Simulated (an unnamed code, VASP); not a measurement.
**Ta: VASP beside the unnamed code**

```
Ta
1.0
    22.70911    0.00000    0.00000
     0.00000   22.70911    0.00000
     0.00000    0.00000    2.37728
Ta
4
Direct
  0.31863 0.81863 0.00000
  0.68137 0.18137 0.00000
  0.18137 0.31863 0.00000
  0.81863 0.68137 0.00000
```

Alike in both runs: task relaxation of cell and atoms; functional BLYP; dispersion D3(BJ); k mesh 1 × 1 × 10; occupations methfessel-paxton of order 1, width 0.15 eV; no spin polarisation.

```csv
,VASP,unnamed code
version,VASP 6.6.1,unnamed code
potentials or method,"VASP PAW PBE potentials, release 64 (Ta_pv), cutoff 600 eV","plane waves, PAW"
valence electrons in the cell,44,52
```

VASP gave:

| Property | Result |
| --- | --- |
| relaxed volume (Å³/atom) | 315.30 |
| relaxed length of the cell vector where the two differ most in proportion (Å) | 2.445 |

**Question.** What did the unnamed code give for the same quantities?

**Answer.** Relaxed volume (Å³/atom): 312.70; relaxed length of the cell vector where the two differ most in proportion (Å): 2.430.

VASP's potentials were made for PBE, not for BLYP. VASP's potentials hold 44 valence electrons a cell and the unnamed code's 52, so a difference there can come from the potentials and not from the codes.

Spin-orbit coupling is off throughout. Noted on VASP's run: too few bands were computed for a metal, which may touch its energy and stress.

Refining the calculation:

The output of the VASP run above holds a warning:

```
Your highest band is occupied at some k-points! Unless you are
performing a calculation for an insulator or semiconductor, without
unoccupied bands, you have included TOO FEW BANDS!! Please increase
the parameter NBANDS in file INCAR to ensure that the highest band
is unoccupied at all k-points. It is always recommended to include
a few unoccupied bands to accelerate the convergence of
molecular-dynamics runs (even for insulators or semiconductors),
since the presence of unoccupied bands improves wavefunction
prediction and helps to suppress 'band-crossings'.
```

With 26 bands the highest one wasn't always empty. A run without an empty band can't tell whether further states should be occupied, and if they should, its results are off.

So the calculation was run again with this line in the INCAR, and nothing else changed:

```
NBANDS = 37
```

The warning no longer appears.

|  | first run | second run |
| --- | --- | --- |
| energy per atom, σ → 0 (eV) | -6.2325 | -6.2635 |
| relaxed volume per atom (Å³) | 315.30 | 314.01 |
| relaxed length of the third cell vector (Å) | 2.445 | 2.437 |

With the change the energy per atom falls by 0.0310 eV. As far as this setting goes, the second run's values are the better ones. The other settings and the input cell are as before, and weren't tested.

Both runs used VASP 6.6.1, the later one in a build with local bug fixes that don't change this comparison.

The unnamed-code run was driven by a Python script, launched with `python lattice_ta.py`.
